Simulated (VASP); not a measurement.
# Re (P6_3/mmc) in VASP: vibrations by perturbation theory with PBEsol

Aim: the vibrations by perturbation theory of Re with PBEsol.

Program: VASP 6.6.1. These are calculated values, not measurements. Logs are shortened: lines on timing, memory, paths and dates and some standing lists are left out, and cuts for length are marked.

## (1) The cell of the first run

It takes space group P6_3/mmc (No. 194, hexagonal). The conventional cell has a = 2.766 Å, b = 2.766 Å, c = 8.939 Å, α = 90.00°, β = 90.00°, γ = 120.00°. Within 3.6 Å of Re (site symmetry -6m2) lie 12 Re at 2.75 to 2.77 Å. Re (site symmetry -3m) has 12 Re at 2.75 to 2.77 Å within 3.6 Å.

## (2) Vibrations by perturbation theory, PBEsol

Contents of INCAR:

```
PREC = Accurate
ENCUT = 520
EDIFF = 1E-8
ISMEAR = -1
SIGMA = 0.05
LREAL = False
LASPH = True
NELM = 100
ALGO = Normal
ISIF = 2
LWAVE = False
LCHARG = False
GGA = PS
IBRION = 8
NSW = 1
```

Contents of KPOINTS:

```
regular mesh
0
Gamma
  9 9 3
```

Contents of POSCAR:

```
Re
1.0
    2.7663873939      0.0000000000      0.0000000000
   -1.3831936969      2.3957617598      0.0000000000
    0.0000000000      0.0000000000      8.9388451600
Re
4
Direct
    0.6666666667      0.3333333333      0.7500000000
    0.0000000000      0.0000000000      0.5000000000
    0.3333333333      0.6666666667      0.2500000000
    0.0000000000      0.0000000000      0.0000000000
```

Potentials or basis: VASP PAW PBE potentials, release 64 (Re).

On the command line:

```sh
> cat potpaw_PBE.64/Re/POTCAR > POTCAR
> mpirun -np 1 vasp_std > vasp.out
```

OUTCAR:

```text
PREC = Accurate
   ENCUT = 520
   EDIFF = 1E-8
   ISMEAR = -1
   LREAL = False
   LASPH = True
   NELM = 100
   ISIF = 2
   GGA = PS
   IBRION = 8
   NSW = 1

 ion  position               nearest neighbor table
   1  0.667  0.333  0.750-   2 2.75   4 2.75   2 2.75   4 2.75   2 2.75   4 2.75
   2  0.000  0.000  0.500-   1 2.75   3 2.75   3 2.75   1 2.75   1 2.75   3 2.75
   3  0.333  0.667  0.250-   2 2.75   4 2.75   2 2.75   4 2.75   2 2.75   4 2.75
   4  0.000  0.000  0.000-   1 2.75   3 2.75   3 2.75   1 2.75   1 2.75   3 2.75

  LATTYP: Found a hexagonal cell.
 ALAT       =     2.7663873939
 C/A-ratio  =     3.2312340563

  Lattice vectors:

 A1 = (   2.7663873939,   0.0000000000,   0.0000000000)
 A2 = (  -1.3831936969,   2.3957617598,   0.0000000000)
 A3 = (   0.0000000000,   0.0000000000,   8.9388451600)

Analysis of symmetry for initial positions (statically):
=====================================================================
 Subroutine PRICEL returns:
 Original cell was already a primitive cell.

 Routine SETGRP: Setting up the symmetry group for a
 hexagonal supercell.

 Subroutine GETGRP returns: Found 24 space group operations
 (whereof 12 operations were pure point group operations)
 out of a pool of 24 trial point group operations.

The static configuration has the point symmetry D_3d.
 The point group associated with its full space group is D_6h.

Analysis of symmetry for dynamics (positions and initial velocities):
=====================================================================
 Subroutine PRICEL returns:
 Original cell was already a primitive cell.

 Routine SETGRP: Setting up the symmetry group for a
 hexagonal supercell.

 Subroutine GETGRP returns: Found 24 space group operations
 (whereof 12 operations were pure point group operations)
 out of a pool of 24 trial point group operations.

The dynamic configuration has the point symmetry D_3d.
 The point group associated with its full space group is D_6h.

 Subroutine INISYM returns: Found 24 space group operations
 (whereof 12 operations are pure point group operations),
 and found     1 'primitive' translations

----------------------------------------------------------------------------------------

                                     Primitive cell

  volume of cell :      59.2431

  direct lattice vectors                    reciprocal lattice vectors
     2.766387394  0.000000000  0.000000000     0.361482272  0.208701887  0.000000000
    -1.383193697  2.395761760  0.000000000     0.000000000  0.417403774  0.000000000
     0.000000000  0.000000000  8.938845160     0.000000000  0.000000000  0.111871274

  length of vectors
     2.766387394  2.766387394  8.938845160     0.417403774  0.417403774  0.111871274

  position of ions in fractional coordinates (direct lattice)
     0.666666667  0.333333333  0.750000000
     0.000000000  0.000000000  0.500000000
     0.333333333  0.666666667  0.250000000
     0.000000000  0.000000000  0.000000000

  ion indices of the primitive-cell ions
   primitive index   ion index
                 1           1
                 2           2
                 3           3
[... 119 lines left out ...]

  energy without entropy =      -53.44764718  energy(sigma->0) =      -53.45849537

 E-fermi :   7.8221     XC(G=0): -13.7839

 val. band max:        7.7886109184   @ k =   0.2222   0.0000   0.0000
 cond. band min:       7.8752165680   @ k =   0.1111  -0.0000   0.0000
 fundamental gap:      0.0866056496
 Fermi energy:         7.8221411783

 k-point     1 :       0.0000    0.0000    0.0000
  band No.  band energies     occupation
      1      -2.2155      2.00000
      2       0.0970      2.00000
      3       0.1590      2.00000
      4       1.0600      2.00000
      5       5.1917      2.00000
      6       5.2832      2.00000
[... 493 lines left out ...]
     17      10.8669      0.00000
     18      11.0187      0.00000

------------------------ aborting loop because EDIFF is reached ----------------------------------------

  FORCE on cell =-STRESS in cart. coord.  units (eV):
  Direction    XX          YY          ZZ          XY          YZ          ZX
  --------------------------------------------------------------------------------------
  -------------------------------------------------------------------------------------
  Total       -2.2761260     -2.2761260     -3.0359435     -0.0000000      0.0000000      0.0000000
  in kB      -61.5557799    -61.5557799    -82.1043608     -0.0000000      0.0000000      0.0000000
  external PRESSURE =     -68.4053069 kB  Pullay stress =       0.0000000 kB

 VOLUME and BASIS-vectors are now :
 -----------------------------------------------------------------------------
  energy-cutoff  :      520.00
  volume of cell :       59.24
      direct lattice vectors                 reciprocal lattice vectors
     2.766387394  0.000000000  0.000000000     0.361482272  0.208701887  0.000000000
    -1.383193697  2.395761760  0.000000000     0.000000000  0.417403774  0.000000000
     0.000000000  0.000000000  8.938845160     0.000000000  0.000000000  0.111871274

 POSITION                                       TOTAL-FORCE (eV/Angst)
 -----------------------------------------------------------------------------------
      1.38319      0.79859      6.70413        -0.000000      0.000000      0.000000
      0.00000      0.00000      4.46942         0.000000      0.000000     -0.000000
     -0.00000      1.59717      2.23471         0.000000     -0.000000     -0.000000
      0.00000      0.00000      0.00000         0.000000      0.000000     -0.000000
 -----------------------------------------------------------------------------------
    total drift:                               -0.000000      0.000000      0.000000

  FREE ENERGIE OF THE ION-ELECTRON SYSTEM (eV)
  ---------------------------------------------------
  free  energy   TOTEN  =       -53.4693435642 eV

  energy  without entropy=      -53.4476471819  energy(sigma->0) =      -53.45849537

[... ionic steps 2 to 3 ...]

--------------------------------------- Ionic step        4  -------------------------------------------

------------------------ aborting loop because EDIFF is reached ----------------------------------------
[... 11 lines left out ...]
[... ionic steps 8 to 8 ...]

--------------------------------------- Ionic step        9  -------------------------------------------

 Free energy of the ion-electron system (eV)
  ---------------------------------------------------
  ---------------------------------------------------
  free energy    TOTEN  =        -0.20815632 eV

  energy without entropy =       -0.20815632

------------------------ aborting loop because EDIFF is reached ----------------------------------------

 INTERNAL STRAIN TENSOR  FOR ION    2  DIRECTION 3   (eV/Angst):
 -----------------------------------------------------------------------------
     0.01130  0.00000  0.00000
     0.00000  0.01130 -0.00000
     0.00000  0.00000 -0.03125

 INTERNAL STRAIN TENSOR FOR ION    4 for displacements in x,y,z  (eV/Angst):
          X           Y           Z          XY          YZ          ZX
  --------------------------------------------------------------------------------
  x     0.00000     0.00000     0.00000     0.00000     0.00000     0.00000
  y     0.00000     0.00000     0.00000     0.00000     0.00000     0.00000
  z     0.00000     0.00000     0.00000     0.00000     0.00000     0.00000

 SECOND DERIVATIVES (NOT SYMMETRIZED)
 ------------------------------------
               1X          1Y          1Z          2X          2Y          2Z          3X          3Y          3Z          4X          4Y          4Z
  1X    -4.730697   -0.000000    0.000000    2.217435    0.000000    0.000000    0.295826    0.000000    0.000000    2.217435    0.000000   -0.000000
  1Y    -0.000000   -4.730697    0.000000    0.000000    2.217435    0.000000    0.000000    0.295826    0.000000    0.000000    2.217435    0.000000
  1Z     0.000000   -0.000000  -12.523339    0.000000    0.000000    2.948915   -0.000000   -0.000000    6.625509   -0.000000    0.000000    2.948915
  2X     2.206449    0.000000    0.000000   -4.856600   -0.000000    0.000000    2.206449    0.000000    0.000000    0.443702    0.000000    0.000000
  2Y     0.000000    2.206449    0.000000   -0.000000   -4.856600    0.000000    0.000000    2.206449    0.000000    0.000000    0.443702    0.000000
  2Z     0.000000    0.000000    2.937525   -0.000000    0.000000  -13.285048    0.000000    0.000000    2.937525    0.000000    0.000000    7.409997
  3X     0.295826    0.000000    0.000000    2.217435    0.000000    0.000000   -4.730697   -0.000000    0.000000    2.217435    0.000000   -0.000000
  3Y     0.000000    0.295826    0.000000    0.000000    2.217435    0.000000   -0.000000   -4.730697    0.000000    0.000000    2.217435    0.000000
  3Z    -0.000000   -0.000000    6.625509    0.000000    0.000000    2.948915    0.000000   -0.000000  -12.523339   -0.000000    0.000000    2.948915
  4X     2.206449    0.000000    0.000000    0.443702    0.000000    0.000000    2.206449    0.000000    0.000000   -4.856600   -0.000000    0.000000
  4Y     0.000000    2.206449    0.000000    0.000000    0.443702    0.000000    0.000000    2.206449    0.000000   -0.000000   -4.856600    0.000000
  4Z     0.000000   -0.000000    2.937525    0.000000    0.000000    7.409997   -0.000000   -0.000000    2.937525    0.000000   -0.000000  -13.285048

 Eigenvectors and eigenvalues of the dynamical matrix
 ----------------------------------------------------

   1 f  =    5.211778 THz    32.746568 2PiTHz  173.846205 cm-1    21.554173 meV
             X         Y         Z           dx          dy          dz
      1.383194  0.798587  6.704134    -0.000000    0.000000    0.000000
      0.000000  0.000000  4.469423     0.000000   -0.000000    0.707107
     -0.000000  1.597175  2.234711    -0.000000    0.000000    0.000000
      0.000000  0.000000  0.000000     0.000000   -0.000000   -0.707107
[... 71 lines left out ...]
  12 f/i=    0.004232 THz     0.026588 2PiTHz    0.141151 cm-1     0.017500 meV
             X         Y         Z           dx          dy          dz
      1.383194  0.798587  6.704134     0.403077   -0.294802   -0.000000
      0.000000  0.000000  4.469423     0.404079   -0.295535   -0.000000
     -0.000000  1.597175  2.234711     0.403077   -0.294802   -0.000000
      0.000000  0.000000  0.000000     0.404079   -0.295535   -0.000000

--------------------------------------------------------------------------------------------------------

 ELASTIC MODULI CONTR FROM IONIC RELAXATION (kBar)
 Direction    XX          YY          ZZ          XY          YZ          ZX
 --------------------------------------------------------------------------------
 XX         -77.5991     77.5991     -0.0000     -0.0000      0.0000      0.0000
 YY          77.5991    -77.5991      0.0000     -0.0000     -0.0000      0.0000
 ZZ          -0.0000      0.0000     -0.0000      0.0000      0.0000      0.0000
 XY          -0.0000     -0.0000      0.0000    -77.5991     -0.0000      0.0000
 YZ           0.0000     -0.0000      0.0000     -0.0000     -0.0000      0.0000
 ZX           0.0000      0.0000      0.0000      0.0000      0.0000      0.0000
 --------------------------------------------------------------------------------
```

Run time: 16 min. Hardware: 1 thread of Intel Xeon 8259CL, shared host; peak memory 0.34 GiB.

What came out:

| Property | Result |
| --- | --- |
| Highest phonon frequency at Γ | 174 cm⁻¹ |

Phonon frequencies in cm⁻¹ (negative: imaginary):
```tsv
q point	frequencies
(0.000, 0.000, 0.000)	0 0 0 86 86 88 88 114 114 131 167 174
```

Caveat: the cell stands under pressure or tension, which shifts response properties; the PAW data sets were made with another functional, which shifts forces and pressure a little; spin-orbit coupling is left out, which moves the levels of the heavy elements.

Follow-up:

The output of the VASP run above holds a warning:

```
Your highest band is occupied at some k-points! Unless you are
performing a calculation for an insulator or semiconductor, without
unoccupied bands, you have included TOO FEW BANDS!! Please increase
the parameter NBANDS in file INCAR to ensure that the highest band
is unoccupied at all k-points. It is always recommended to include
a few unoccupied bands to accelerate the convergence of
molecular-dynamics runs (even for insulators or semiconductors),
since the presence of unoccupied bands improves wavefunction
prediction and helps to suppress 'band-crossings'.
```

With 18 bands the highest one wasn't always empty. A run without an empty band can't tell whether further states should be occupied, and if they should, its results are off.

So the calculation was run again with this line in the INCAR, and nothing else changed:

```
NBANDS = 26
```

The warning no longer appears.

|  | first run | second run |
| --- | --- | --- |
| lowest mode of the calculated cell (cm⁻¹) | 0 | 0 |
| highest mode of the calculated cell (cm⁻¹) | 174 | 174 |

Here the values hardly move, which could only be known by checking.

Both runs used VASP 6.6.1, the later one in a build with local bug fixes. The second took 6.4 min on one core of an Intel Xeon 6975P-C, on a shared host.
